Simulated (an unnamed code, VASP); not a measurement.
# Cross-check of WO2 between VASP and the unnamed code, part 2 of 2

One calculation is typed for both programs; each brings its own data sets. How far apart do they land? Of the first pair: The structure shown is the start of the unnamed-code relaxation below; VASP solves that cell, so the two are compared at the walk's first step.

VASP 6.6.1 and the unnamed code.

So far: The structure; the unnamed code: relaxation, PBE; VASP: single point, PBE, start cell, pair 1.

### Step 4. Differences

Known differences besides the potentials themselves: the unnamed code cuts the interaction across the vacuum, VASP repeats the sheet with a dipole correction (LDIPOL); the data sets hold 26 valence electrons in the unnamed code (on its default PAW (the set named soft_2) files) and 18 in VASP; the cutoff is 420 eV in the unnamed code and 520 eV in VASP. Total energies have different zeros and are not compared.

Forces (eV/Å; atoms numbered as in POSCAR):

| atom | unnamed code x, y, z | VASP x, y, z |
| --- | --- | --- |
| W1 | 0.000, 0.000, 0.000 | 0.000, 0.000, 0.000 |
| O2 | 0.000, 0.000, -1.794 | 0.000, 0.000, -2.286 |
| O3 | 0.000, 0.000, 1.794 | 0.000, 0.000, 2.286 |

The forces differ by 232 meV/Å r.m.s., which is 21.5 % of the r.m.s. force of 1.078 eV/Å (both taken over all components). Where the cell holds vacuum, a pressure given here is an average over it and none of the material.

### Step 5. What the set-up changes

Further runs change the set-up of one program: the unnamed code's method, potentials or start, or VASP's data sets, cutoff or form of LDA. The table gives that difference for each run.

| run | r.m.s. force difference (meV/Å) |
| --- | --- |
| as above | 232 |
| VASP with the data sets W_sv and O | 181 |

### Step 6. The unnamed code: relaxation, PBE

This run makes the geometry at which the two programs are then compared.

The structure compared here is the end of the unnamed-code relaxation.

This is the run of step 2 again, met here at its other cell.

### Step 7. VASP: single point, PBE, relaxed cell, pair 2

The same cell, functional, mesh and smearing now go to VASP, with its own data sets.

INCAR reads:

```
SYSTEM = WO2
PREC = Accurate
ENCUT = 520
EDIFF = 1E-06
NELM = 120
ISMEAR = -1
SIGMA = 0.05
LREAL = .FALSE.
ALGO = Normal
GGA = PE
NBANDS = 15
LASPH = .TRUE.
LORBIT = 11
LWAVE = .FALSE.
LCHARG = .FALSE.
ISIF = 2
LDIPOL = .TRUE.
IDIPOL = 3
DIPOL = 0.5 0.5 0.331
LVHAR = .TRUE.
GGA_COMPAT = .FALSE.
EFERMI = MIDGAP
NELMDL = -8
KPAR = 2
```

POSCAR reads:

```
WO2
1.0
    2.8341158593     -0.0000000032      0.0000000000
   -1.4170579269      2.4544163330      0.0000000000
    0.0000000000      0.0000000000     28.8705645850
W O
1 2
Direct
    0.0000000000      0.0000000000      0.3312197090
    0.3333333333      0.6666666667      0.2884158276
    0.3333333333      0.6666666667      0.3740235904
```

KPOINTS reads:

```
Automatic mesh
0
Gamma
12 12 1
0 0 0
```

Potentials, in the order of the species: W and O (PBE family, release 64).

Started as:

```bash
$ mpirun -np 2 vasp_std
```

Numbers of over 12 decimals in the logs are rounded to 6 here.

The log of the run:

```text
[... set-up lines as in an earlier step ...]
 entering main loop
       N       E                     dE             d eps       ncg     rms          rms(c)
DAV:   1     0.162215537919E+03    0.16222E+03   -0.66879E+03   586   0.880E+02
DAV:   2    -0.115901119223E+02   -0.17381E+03   -0.15618E+03   964   0.209E+02
DAV:   3    -0.329730036917E+02   -0.21383E+02   -0.21183E+02   801   0.943E+01
DAV:   4    -0.333130925093E+02   -0.34009E+00   -0.33869E+00   725   0.137E+01
[...]
DAV:  20    -0.286836020604E+02   -0.70931E-05   -0.14418E-07   586   0.221E-03    0.371E-03
DAV:  21    -0.286836035181E+02   -0.14577E-05   -0.51941E-08   635   0.164E-03    0.160E-03
DAV:  22    -0.286836038148E+02   -0.29671E-06   -0.13009E-08   579   0.764E-04
   1 F= -.28683604E+02 E0= -.28683604E+02  d E =-.522062E-07
```

From OUTCAR (step 7):

```text
  Total        0.0651575      0.0651575      0.3015809     -0.0000000     -0.0000000     -0.0000000
  in kB        0.5198208      0.5198208      2.4059874     -0.0000000     -0.0000000     -0.0000000
  external PRESSURE =       1.1485430 kB  Pullay stress =       0.0000000 kB

 POSITION                                       TOTAL-FORCE (eV/Angst)
 -----------------------------------------------------------------------------------
      0.00000      0.00000      9.56250        -0.000000     -0.000000     -0.000000
      0.00000      1.63628      8.32673        -0.000000      0.000000     -0.145820
      0.00000      1.63628     10.79827         0.000000     -0.000000      0.145820
 -----------------------------------------------------------------------------------
    total drift:                                0.000000     -0.000000      0.000010

  FREE ENERGIE OF THE ION-ELECTRON SYSTEM (eV)
  ---------------------------------------------------
  free  energy   TOTEN  =       -28.6836038148 eV

  energy  without entropy=      -28.6836037626  energy(sigma->0) =      -28.68360379

[... 1 part as in an earlier step ...]

[... 2 further parts left out ...]
[key lines of the parts left out:]
E-fermi :  -3.8034
```

### Step 8. Comparison

What differs besides the data sets and the points named for the pairs above, as far as they apply: the data sets hold 26 valence electrons in the unnamed code (on its default PAW (the set named soft_2) files) and 18 in VASP. Total energies have different zeros and are not compared.

Both answers:

| quantity | unnamed code | VASP | difference |
| --- | --- | --- | --- |
| gap on the k mesh (eV) | 1.370 | 1.322 | +0.048 |

Forces (eV/Å; atoms numbered as in POSCAR):

| atom | unnamed code x, y, z | VASP x, y, z |
| --- | --- | --- |
| W1 | 0.000, 0.000, 0.000 | 0.000, 0.000, 0.000 |
| O2 | 0.000, 0.000, -0.004 | 0.000, 0.000, -0.146 |
| O3 | 0.000, 0.000, 0.004 | 0.000, 0.000, 0.146 |

The forces differ by 67 meV/Å r.m.s., where the r.m.s. force is 0.002 eV/Å in the unnamed code and 0.069 eV/Å in VASP: the atoms lie near their places of rest in the unnamed code, so a percentage would say little (all taken over all components). A gap on the mesh is an upper bound, since the band edges may lie between its points; neither run holds spin-orbit coupling, which can move the band edges of a compound of W. Where the cell holds vacuum, a pressure given here is an average over it and none of the material.

### Step 9. Summary of results

```json
{
  "r.m.s. force difference (single point, PBE, start cell, pair 1)": "22 % of the r.m.s. force",
  "r.m.s. force difference (single point, PBE, relaxed cell, pair 2)": "67 meV/Å",
  "difference in gap on the k mesh (single point, PBE, relaxed cell, pair 2)": "0.048 eV"
}
```

In words: The r.m.s. force difference is 22 % of the r.m.s. force (single point, PBE, start cell, pair 1), beyond the 3 % picked in this series as the mark of a large difference. The data sets hold unlike numbers of valence electrons (26 in the unnamed code and 18 in VASP), so part of the differences may come from the potentials. For single point, PBE, start cell, pair 1, no further run moves any of the tabulated differences by more than a quarter of its size. What causes the difference of the single point, PBE, relaxed cell, pair 2 pair stays open here. 1 further pair of this series is not shown here. How closely two codes agree says nothing of how well the functional describes the real material.

[Lines on the potential files, build, host, timing and source positions are cut from VASP's logs without a mark.]

[Logs are printed without paths, hosts, clocks, repeated set-up lines and the standing remarks that a program may print on its own settings, such as how far it seeks lower states.]

[Hosts, paths, dates, database ids (printed as entryN), source tags and the programs' standing remarks are cut or masked in the printed files.]

[VASP runs that did not converge can be left out without a line of their own.]
